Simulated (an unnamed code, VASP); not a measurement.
# TeMoS: VASP beside the unnamed code, part 2 of 2

Aim: how closely do two programs agree when they are given the same cell, functional and k mesh? The cell is taken from a series of runs on this material, whose earlier steps may have relaxed, scaled, displaced or heated it; both programs get it as it stands.

VASP 6.6.1 and the unnamed code.

So far: The structure; the unnamed code: zone-centre phonons, PBEsol.

**3. VASP: zone-centre phonons, PBEsol**

Level of this step: PBEsol, no spin polarisation; plane waves and PAW (Mo_sv, S, Te) (VASP).

The same cell, functional and mesh now go to VASP, with its own data sets.

Lines of VASP's logs that name or quote its potential files are left out.

Contents of INCAR:

```
SYSTEM = TeMoS
PREC = Accurate
ENCUT = 500
EDIFF = 1E-08
NELM = 120
ISMEAR = 0
SIGMA = 0.01
LREAL = .FALSE.
ALGO = Normal
GGA = PS
NBANDS = 19
LASPH = .TRUE.
LORBIT = 11
LWAVE = .FALSE.
LCHARG = .FALSE.
ISIF = 2
LDIPOL = .TRUE.
IDIPOL = 3
DIPOL = 0.5 0.5 0.328
LVHAR = .TRUE.
IBRION = 8
GGA_COMPAT = .FALSE.
EFERMI = MIDGAP
NELMDL = -8
KPAR = 2
```

Contents of POSCAR:

```
TeMoS
1.0
    3.3474663052      0.0000000000      0.0000000000
   -1.6737331526      2.8989908586      0.0000000000
    0.0000000000      0.0000000000     30.4000000000
Mo S Te
1 1 1
Direct
    0.3333333333      0.6666666667      0.3325229114
    0.6666666667      0.3333333333      0.3804620450
    0.6666666667      0.3333333333      0.2705676752
```

Contents of KPOINTS:

```
Automatic mesh
0
Gamma
9 9 1
0 0 0
```

PAW data sets: Mo_sv, S and Te (PBE family, release 64).

Started as:

```bash
$ mpirun -np 2 vasp_std
```

Numbers of over 12 decimals in the logs are rounded to 6 here.

Log:

```text
[banner, memory and clock lines left out]
running    2 mpi-ranks, on    1 nodes
 distrk:  each k-point on    1 cores,    2 groups
 distr:  one band on    1 cores,    1 groups

 POSCAR found type information on POSCAR MoS Te
 POSCAR found :  3 types and       3 ions
|                                                                             |
|               ----> ADVICE to this user running VASP <----                  |
|                                                                             |
|     You enforced a specific xc type in the INCAR file but a different       |
|     [... a line on the potential file left out ...]
|     I HOPE YOU KNOW WHAT YOU ARE DOING!                                     |
|                                                                             |

 LDA part: xc-table for (Slater+PW92), standard interpolation
 POSCAR, INCAR and KPOINTS ok, starting setup
 FFT: planning ... GRIDC
 FFT: planning ... GRID_SOFT
 FFT: planning ... GRID
 WAVECAR not read
 entering main loop
       N       E                     dE             d eps       ncg     rms          rms(c)
DAV:   1     0.143646168209E+03    0.14365E+03   -0.12394E+04   648   0.982E+02
DAV:   2    -0.985637784744E+01   -0.15350E+03   -0.15035E+03   635   0.207E+02
DAV:   3    -0.223451861149E+02   -0.12489E+02   -0.12434E+02   663   0.537E+01
DAV:   4    -0.225268984045E+02   -0.18171E+00   -0.18126E+00   700   0.687E+00
DAV:   5    -0.225282398513E+02   -0.13414E-02   -0.13413E-02   611   0.602E-01
DAV:   6    -0.225282772035E+02   -0.37352E-04   -0.37352E-04   701   0.831E-02
DAV:   7    -0.225282775250E+02   -0.32151E-06   -0.32146E-06   606   0.785E-03
DAV:   8    -0.225282775367E+02   -0.11743E-07   -0.11531E-07   709   0.101E-03    0.201E+01
DAV:   9    -0.215924070193E+02    0.93587E+00   -0.75869E+00   534   0.173E+01    0.775E+00
DAV:  10    -0.215178657790E+02    0.74541E-01   -0.43431E+00   535   0.111E+01    0.487E+00
DAV:  11    -0.213266527824E+02    0.19121E+00   -0.14420E+00   489   0.655E+00    0.169E+00
DAV:  12    -0.213169572680E+02    0.96955E-02   -0.66495E-02   528   0.152E+00    0.799E-01
DAV:  13    -0.213149912377E+02    0.19660E-02   -0.90774E-03   544   0.673E-01    0.493E-01
DAV:  14    -0.213141943286E+02    0.79691E-03   -0.29866E-03   582   0.298E-01    0.139E-01
[...]
DAV:  26    -0.213147558903E+02   -0.24040E-05   -0.25420E-08   485   0.569E-04    0.765E-04
DAV:  27    -0.213147579473E+02   -0.20570E-05   -0.32288E-08   429   0.442E-04    0.526E-04
DAV:  28    -0.213147591039E+02   -0.11567E-05   -0.14671E-08   421   0.300E-04    0.110E-04
DAV:  29    -0.213147597117E+02   -0.60775E-06   -0.87141E-09   443   0.210E-04    0.188E-04
DAV:  30    -0.213147598445E+02   -0.13280E-06   -0.13827E-10   379   0.138E-04    0.345E-05
DAV:  31    -0.213147599171E+02   -0.72642E-07    0.29427E-10   384   0.809E-05    0.504E-05
DAV:  32    -0.213147599388E+02   -0.21671E-07    0.69524E-10   340   0.391E-05    0.711E-06
DAV:  33    -0.213147599449E+02   -0.61418E-08    0.77576E-10   304   0.203E-05
   1 F= -.21314760E+02 E0= -.21314760E+02  d E =0.000000E+00
 Linear response reoptimize wavefunctions to high precision
DAV:   1    -0.213147599466E+02   -0.16753E-08    0.81718E-10   342   0.128E-05
DAV:   2    -0.213147599464E+02    0.25102E-09    0.82401E-10   318   0.393E-06
DAV:   3    -0.213147599465E+02   -0.18372E-09    0.81926E-10   285   0.174E-06
 Linear response DOF=           6
 Linear response progress:
  Degree of freedom:   1/  6
       N       E                     dE             d eps       ncg     rms          rms(c)
RMM:   1    -0.776715299432E+00   -0.77672E+00    0.39433E+00  1675   0.210E+01
RMM:   2    -0.572172313317E+00    0.20454E+00   -0.30732E-01  2337   0.380E+00    0.166E-01
RMM:   3    -0.572019235074E+00    0.15308E-03   -0.76860E-03  3113   0.569E-01    0.896E-02
[...]
Linear response progress:
  Degree of freedom:   2/  6
       N       E                     dE             d eps       ncg     rms          rms(c)
RMM:   1    -0.907242903268E+00   -0.90724E+00    0.42422E+00   520   0.206E+01
RMM:   2    -0.736105264923E+00    0.17114E+00   -0.31039E-01   751   0.355E+00    0.580E-01
RMM:   3    -0.716457192403E+00    0.19648E-01   -0.98464E-02   885   0.113E+00    0.453E-01
[... 5 lines left out ...]
RMM:   9    -0.706381104992E+00   -0.80519E-04   -0.97662E-06   906   0.143E-02    0.752E-03
RMM:  10    -0.706581973590E+00   -0.20087E-03   -0.10784E-05   833   0.113E-02    0.345E-03
RMM:  11    -0.706596771018E+00   -0.14797E-04   -0.37248E-06   911   0.358E-03    0.181E-03
RMM:  12    -0.706661243479E+00   -0.64472E-04   -0.89582E-06   823   0.489E-03    0.125E-03
RMM:  13    -0.706679160094E+00   -0.17917E-04   -0.74052E-06   856   0.227E-03    0.781E-04
RMM:  14    -0.706684440361E+00   -0.52803E-05   -0.26675E-06   878   0.190E-03    0.528E-04
[...]
RMM:   9    -0.949198843079E-01    0.48889E-06    0.28246E-08  2847   0.131E-04    0.108E-04
RMM:  10    -0.949192557090E-01    0.62860E-06    0.34282E-09  2732   0.919E-05    0.121E-05
RMM:  11    -0.949193323799E-01   -0.76671E-07   -0.16246E-08  3040   0.236E-05    0.575E-06
RMM:  12    -0.949193838204E-01   -0.51441E-07    0.72216E-09  2719   0.976E-06    0.153E-06
RMM:  13    -0.949193720665E-01    0.11754E-07    0.48962E-09  2681   0.287E-06    0.751E-07
RMM:  14    -0.949193667094E-01    0.53571E-08   -0.83243E-10  2090   0.174E-06    0.229E-07
 first order change of Fermi-energy   0.24746E-03
 force on displaced ion       2 direction 1 :  -8.933  -0.000   0.000
 Linear response progress:
  Degree of freedom:   4/  6
       N       E                     dE             d eps       ncg     rms          rms(c)
RMM:   1    -0.187220304008E+00   -0.18722E+00   -0.21166E-01  1154   0.209E+00
RMM:   2    -0.147146329330E+00    0.40074E-01   -0.21436E-02   765   0.697E-01    0.390E-01
RMM:   3    -0.143248694404E+00    0.38976E-02   -0.22783E-02   814   0.521E-01    0.382E-01
RMM:   4    -0.140672482257E+00    0.25762E-02   -0.22255E-03   695   0.250E-01    0.156E-01
RMM:   5    -0.140695497393E+00   -0.23015E-04   -0.61041E-04   697   0.121E-01    0.118E-01
RMM:   6    -0.140789893820E+00   -0.94396E-04   -0.15576E-04   713   0.704E-02    0.284E-02
RMM:   7    -0.140904090976E+00   -0.11420E-03   -0.23391E-05   812   0.207E-02    0.121E-02
RMM:   8    -0.141018642124E+00   -0.11455E-03   -0.60545E-06   739   0.104E-02    0.341E-03
RMM:   9    -0.141049941609E+00   -0.31299E-04   -0.11383E-06   744   0.453E-03    0.213E-03
RMM:  10    -0.141109255188E+00   -0.59314E-04   -0.20093E-06   795   0.398E-03    0.101E-03
RMM:  11    -0.141128024207E+00   -0.18769E-04   -0.62137E-07   765   0.170E-03    0.758E-04
RMM:  12    -0.141145640016E+00   -0.17616E-04   -0.10841E-06   785   0.154E-03    0.347E-04
RMM:  13    -0.141148574509E+00   -0.29345E-05   -0.58072E-07   820   0.112E-03    0.266E-04
RMM:  14    -0.141149598331E+00   -0.10238E-05   -0.24377E-07   802   0.674E-04    0.134E-04
[...]
RMM:  19    -0.141145185856E+00    0.21053E-06   -0.20311E-08   783   0.308E-05    0.374E-06
RMM:  20    -0.141145114762E+00    0.71094E-07   -0.23605E-08   767   0.192E-05    0.156E-06
RMM:  21    -0.141145129192E+00   -0.14430E-07   -0.63683E-09   695   0.694E-06    0.210E-06
RMM:  22    -0.141145153928E+00   -0.24736E-07   -0.30510E-09   670   0.437E-06    0.102E-06
RMM:  23    -0.141145207039E+00   -0.53111E-07   -0.36174E-09   638   0.276E-06    0.763E-07
RMM:  24    -0.141145258760E+00   -0.51721E-07   -0.27322E-09   623   0.221E-06    0.563E-07
RMM:  25    -0.141145294599E+00   -0.35839E-07   -0.63023E-11   574   0.186E-06    0.288E-07
RMM:  26    -0.141145294968E+00   -0.36925E-09   -0.63876E-11   432   0.126E-06    0.526E-08
 first order change of Fermi-energy  -0.11820E+01
 force on displaced ion       2 direction 3 :  -0.000   0.000  -8.710
 Linear response progress:
  Degree of freedom:   5/  6
       N       E                     dE             d eps       ncg     rms          rms(c)
RMM:   1    -0.374783275329E-01   -0.37478E-01   -0.18758E-02  3762   0.874E-01
RMM:   2    -0.343916725368E-01    0.30867E-02   -0.33436E-03  2675   0.266E-01    0.702E-02
RMM:   3    -0.344314125603E-01   -0.39740E-04   -0.21051E-04  2679   0.642E-02    0.397E-02
RMM:   4    -0.344339860594E-01   -0.25735E-05   -0.12896E-05  2769   0.199E-02    0.231E-02
RMM:   5    -0.344416917865E-01   -0.77057E-05   -0.47500E-06  2632   0.141E-02    0.271E-03
RMM:   6    -0.344352994021E-01    0.63924E-05   -0.55559E-07  2849   0.369E-03    0.652E-04
RMM:   7    -0.344340161635E-01    0.12832E-05   -0.10126E-07  2977   0.913E-04    0.567E-04
RMM:   8    -0.344335028780E-01    0.51329E-06   -0.21988E-08  2871   0.243E-04    0.761E-05
RMM:   9    -0.344335546038E-01   -0.51726E-07   -0.89510E-09  2768   0.948E-05    0.270E-05
RMM:  10    -0.344335799189E-01   -0.25315E-07    0.49796E-09  2896   0.384E-05    0.179E-05
RMM:  11    -0.344335781434E-01    0.17755E-08   -0.89990E-10  2967   0.157E-05    0.183E-06
 first order change of Fermi-energy   0.71455E-04
 force on displaced ion       3 direction 1 :  -6.747  -0.000  -0.001
 Linear response progress:
  Degree of freedom:   6/  6
       N       E                     dE             d eps       ncg     rms          rms(c)
RMM:   1    -0.110501201822E+00   -0.11050E+00   -0.28437E-02  1140   0.158E+00
RMM:   2    -0.891023790981E-01    0.21399E-01   -0.13556E-02   787   0.540E-01    0.302E-01
RMM:   3    -0.850185342148E-01    0.40838E-02   -0.17533E-02   817   0.412E-01    0.220E-01
[... 15 lines left out ...]
RMM:  19    -0.835370152843E-01    0.45974E-06    0.18806E-07   803   0.552E-05    0.808E-06
RMM:  20    -0.835369112545E-01    0.10403E-06    0.12199E-07   820   0.253E-05    0.241E-06
RMM:  21    -0.835369088912E-01    0.23633E-08    0.48963E-08   769   0.123E-05    0.181E-06
 first order change of Fermi-energy  -0.14544E+01
 force on displaced ion       3 direction 3 :   0.000   0.000  -6.651
 Linear response finished
```

OUTCAR, selected parts (step 3):

```text
ion  position               nearest neighbor table
   1  0.333  0.667  0.333-   2 2.42   2 2.42   2 2.42   3 2.70   3 2.70   3 2.70
   2  0.667  0.333  0.380-   1 2.42   1 2.42   1 2.42
   3  0.667  0.333  0.271-   1 2.70   1 2.70   1 2.70

  LATTYP: Found a hexagonal cell.
 ALAT       =     3.3474663052
 C/A-ratio  =     9.0814954441

 Subroutine GETGRP returns: Found  6 space group operations
 (whereof  6 operations were pure point group operations)

The static configuration has the point symmetry C_3v.

 Found     12 irreducible k-points:

   k-points           NKPTS =     12   k-points in BZ     NKDIM =     12   number of bands    NBANDS=     19

   dimension x,y,z NGX =    24 NGY =   24 NGZ =  224
   dimension x,y,z NGXF=    48 NGYF=   48 NGZF=  448

   ENCUT  =  500.0 eV  36.75 Ry    6.06 a.u.   6.10  6.10 55.43*2*pi/ulx,y,z

   NELECT =      26.0000    total number of electrons

 k-points in reciprocal lattice and weights: Automatic mesh
   0.00000000  0.00000000  0.00000000       0.012
   0.11111111 -0.00000000  0.00000000       0.074
   0.22222222 -0.00000000  0.00000000       0.074
   0.33333333 -0.00000000  0.00000000       0.074
   0.44444444 -0.00000000  0.00000000       0.074
   0.11111111  0.11111111  0.00000000       0.074
   0.22222222  0.11111111  0.00000000       0.148
   0.33333333  0.11111111  0.00000000       0.148
   0.44444444  0.11111111  0.00000000       0.074
   0.22222222  0.22222222  0.00000000       0.074
   0.33333333  0.22222222  0.00000000       0.148
   0.33333333  0.33333333  0.00000000       0.025

 dipolmoment           0.000000      0.000000      0.074184 electrons x Angstroem

 average (electrostatic) potential at core
       1 -83.8618       2 -93.8079       3 -96.6196

  Total       -0.7834473     -0.7834473      0.0435878      0.0000000      0.0000000      0.0000000
  in kB       -4.2548449     -4.2548449      0.2367221      0.0000000      0.0000000      0.0000000
  external PRESSURE =      -2.7576559 kB  Pullay stress =       0.0000000 kB

  energy-cutoff  :      500.00
  volume of cell :      295.01
      direct lattice vectors                 reciprocal lattice vectors
     3.347466305  0.000000000  0.000000000     0.298733403  0.172473811  0.000000000
    -1.673733153  2.898990859  0.000000000     0.000000000  0.344947621  0.000000000
     0.000000000  0.000000000 30.400000000     0.000000000  0.000000000  0.032894737

 POSITION                                       TOTAL-FORCE (eV/Angst)
 -----------------------------------------------------------------------------------
     -0.00000      1.93266     10.10870         0.000000     -0.000000      0.022350
      1.67373      0.96633     11.56605        -0.000000      0.000000      0.004968
      1.67373      0.96633      8.22526        -0.000000      0.000000     -0.027317
 -----------------------------------------------------------------------------------
    total drift:                                0.000000     -0.000000     -0.000039

 Eigenvectors and eigenvalues of the dynamical matrix
 ----------------------------------------------------

   1 f  =   13.203594 THz    82.960625 2PiTHz  440.424476 cm-1    54.605651 meV
             X         Y         Z           dx          dy          dz
     -0.000000  1.932661 10.108697     0.000000   -0.000000    0.868818
      1.673733  0.966330 11.566046    -0.000000    0.000000   -0.492539
      1.673733  0.966330  8.225257    -0.000000    0.000000   -0.050604

   2 f  =    9.955202 THz    62.550379 2PiTHz  332.069793 cm-1    41.171389 meV
             X         Y         Z           dx          dy          dz
     -0.000000  1.932661 10.108697     0.597424    0.000010   -0.000000
      1.673733  0.966330 11.566046    -0.792759   -0.000014   -0.000000
      1.673733  0.966330  8.225257    -0.120901   -0.000002    0.000000

   3 f  =    9.955202 THz    62.550379 2PiTHz  332.069793 cm-1    41.171389 meV
             X         Y         Z           dx          dy          dz
     -0.000000  1.932661 10.108697     0.000010   -0.597424   -0.000000
      1.673733  0.966330 11.566046    -0.000014    0.792759   -0.000000
      1.673733  0.966330  8.225257    -0.000002    0.120901    0.000000

   4 f  =    7.877614 THz    49.496506 2PiTHz  262.768907 cm-1    32.579178 meV
             X         Y         Z           dx          dy          dz
     -0.000000  1.932661 10.108697     0.000000   -0.000000   -0.355758
      1.673733  0.966330 11.566046     0.000000   -0.000000   -0.692070
      1.673733  0.966330  8.225257    -0.000000    0.000000    0.628072

   5 f  =    4.856461 THz    30.514045 2PiTHz  161.994107 cm-1    20.084700 meV
             X         Y         Z           dx          dy          dz
     -0.000000  1.932661 10.108697     0.517094   -0.000026   -0.000000
      1.673733  0.966330 11.566046     0.496059   -0.000025    0.000000
      1.673733  0.966330  8.225257    -0.697523    0.000036   -0.000000

   6 f  =    4.856461 THz    30.514045 2PiTHz  161.994107 cm-1    20.084700 meV
             X         Y         Z           dx          dy          dz
     -0.000000  1.932661 10.108697    -0.000026   -0.517094   -0.000000
      1.673733  0.966330 11.566046    -0.000025   -0.496059   -0.000000
      1.673733  0.966330  8.225257     0.000036    0.697523   -0.000000

   7 f/i=    0.002532 THz     0.015911 2PiTHz    0.084469 cm-1     0.010473 meV
             X         Y         Z           dx          dy          dz
     -0.000000  1.932661 10.108697    -0.003765    0.612930   -0.000000
      1.673733  0.966330 11.566046    -0.002176    0.354194   -0.000000
      1.673733  0.966330  8.225257    -0.004338    0.706276   -0.000000

   8 f/i=    0.002532 THz     0.015911 2PiTHz    0.084469 cm-1     0.010473 meV
             X         Y         Z           dx          dy          dz
     -0.000000  1.932661 10.108697    -0.612930   -0.003765   -0.000000
      1.673733  0.966330 11.566046    -0.354194   -0.002176   -0.000000
      1.673733  0.966330  8.225257    -0.706276   -0.004338   -0.000000

   9 f/i=    4.495751 THz    28.247637 2PiTHz  149.962115 cm-1    18.592924 meV
             X         Y         Z           dx          dy          dz
     -0.000000  1.932661 10.108697     0.000000   -0.000000   -0.344371
      1.673733  0.966330 11.566046     0.000000   -0.000000   -0.527678
      1.673733  0.966330  8.225257     0.000000   -0.000000   -0.776508

 ELASTIC MODULI CONTR FROM IONIC RELAXATION (kBar)
 Direction    XX          YY          ZZ          XY          YZ          ZX
 --------------------------------------------------------------------------------
 XX        -103.2835    -76.0362   -208.2579     -0.0000      4.1394      0.0000
 YY         -76.0362   -103.2835   -208.2579      0.0000     -4.1394     -0.0000
 ZZ        -208.2579   -208.2579   -510.2946      0.0000     -0.0000      0.0000
 XY          -0.0000      0.0000      0.0000    -13.6236      0.0000      3.5832
 YZ           4.1394     -4.1394     -0.0000      0.0000   -235.1718      0.0000
 ZX           0.0000     -0.0000      0.0000      3.5832      0.0000   -182.5084
 --------------------------------------------------------------------------------

 vacuum level on the upper side and lower side of the slab         3.482         2.098
```

This run has no spin polarisation, so a moment on Mo, if there is one, isn't seen. The gap is read on the k-mesh alone, so it is an upper bound where the band edges lie off the mesh. Energies printed during the response cycles are not total energies of the cell. The PAW data sets were made with PBE, which is usual practice but a small mismatch for other functionals.

**4. Comparison**

Known differences besides the potentials themselves: fixed occupations in the unnamed code, narrow Gaussian smearing in VASP; the unnamed code cuts the interaction across the vacuum, VASP repeats the sheet with a dipole correction (LDIPOL); the data sets hold 36 valence electrons in the unnamed code (on its PAW soft_1 files) and 26 in VASP; the cutoff is 420 eV in the unnamed code and 500 eV in VASP; the unnamed code makes its cores anew for this functional, VASP keeps those of its PBE data sets. Total energies have different zeros and are not compared.

The two programs side by side:

```csv
quantity,unnamed code,VASP,difference
frequency 1 of the sorted lists (cm⁻¹),0.0,-150.0,+150.0
```

That frequency is where the two lists differ most. Here are all the zone-centre modes by rising frequency (cm⁻¹; imaginary ones negative). Three are rigid translations and should lie at zero:

```csv
program,modes
unnamed code,"0.0, 0.0, 0.0, 161.9, 161.9, 231.9, 332.4, 332.4, 411.9"
VASP,"-150.0, -0.1, -0.1, 162.0, 162.0, 262.8, 332.1, 332.1, 440.4"
```

Not compared: the zone-centre modes one by one (VASP has an acoustic mode far from zero). Where the cell holds vacuum, a pressure given here is an average over it and none of the material.

**5. Results**

```yaml
difference_in_frequency_1_of_the_sorted_lists_zone_centre_phonons_pbesol: 150 cm⁻¹
```

**Reading.** The difference in frequency 1 of the sorted lists is 150 cm⁻¹ (zone-centre phonons, PBEsol). The data sets hold unlike numbers of valence electrons (36 in the unnamed code and 26 in VASP), so part of the differences may come from the potentials. What causes the difference of the zone-centre phonons, PBEsol pair stays open here. How closely two codes agree says nothing of how well the functional describes the real material.

**Correction: the dipole correction in a response run**

The input of VASP's phonon run in step 3 combines linear response (IBRION = 8) with the dipole correction (LDIPOL). VASP doesn't warn of that, but in this version the combination can spoil the modes that move atoms along the normal. The modes show it: a free slab can be moved in any direction at no cost, so three of them must be zero, yet only two lie within 10 cm⁻¹ of zero.

The rerun leaves the dipole correction out. Changes to INCAR:

```diff
-LDIPOL = .TRUE.
-IDIPOL = 3
-DIPOL = 0.5 0.5 0.328
-LVHAR = .TRUE.
-KPAR = 2
+KPAR = 4
```

KPAR shares the k points among the ranks. The runs side by side:

| run | LDIPOL |
| --- | --- |
| first run | on |
| rerun | off |
| finite displacements | on |

The modes in cm⁻¹, with imaginary ones negative and each column sorted, so that a row need not be the same vibration throughout:

| no. | first run | rerun | finite displacements | unnamed code, unchanged |
| --- | --- | --- | --- | --- |
| 1 | -150.0 | -0.1 | -0.1 | 0.0 |
| 2 | -0.1 | -0.1 | -0.1 | 0.0 |
| 3 | -0.1 | -0.1 | -0.1 | 0.0 |
| 4 | 162.0 | 162.0 | 162.0 | 161.9 |
| 5 | 162.0 | 162.0 | 162.0 | 161.9 |
| 6 | 262.8 | 232.9 | 232.8 | 231.9 |
| 7 | 332.1 | 332.1 | 332.1 | 332.4 |
| 8 | 332.1 | 332.1 | 332.1 | 332.4 |
| 9 | 440.4 | 412.3 | 412.1 | 411.9 |

Finite displacements (IBRION = 6) are an independent check, and do work with the dipole correction. Row by row, the rerun and that check differ by at most 0.2 cm⁻¹. The first run was on 2 MPI ranks of Intel Xeon Platinum 8259CL at 2.50GHz (Skylake/Cascade Lake), shared host. The new runs used another build of VASP 6.6.1, on 4 MPI ranks of AMD EPYC (Zen 4) in a virtual machine, shared host.

Row by row, the first run and the rerun differ most at no. 1 (-150.0 against -0.1 cm⁻¹), no. 6 (262.8 against 232.9 cm⁻¹) and no. 9 (440.4 against 412.3 cm⁻¹). Row by row, the rerun and the unnamed code differ by at most 1.0 cm⁻¹. The new values replace the first ones. The other numbers above are still those of the first settings.

[Lines on the potential files, build, host, timing and source positions are cut from VASP's logs without a mark.]

[Logs are printed without paths, hosts, clocks, repeated set-up lines and the standing remarks that a program may print on its own settings, such as how far it seeks lower states.]

[Hosts, paths, dates, database ids (printed as entryN), source tags and the programs' standing remarks are cut or masked in the printed files.]

[VASP runs that did not converge can be left out without a line of their own.]
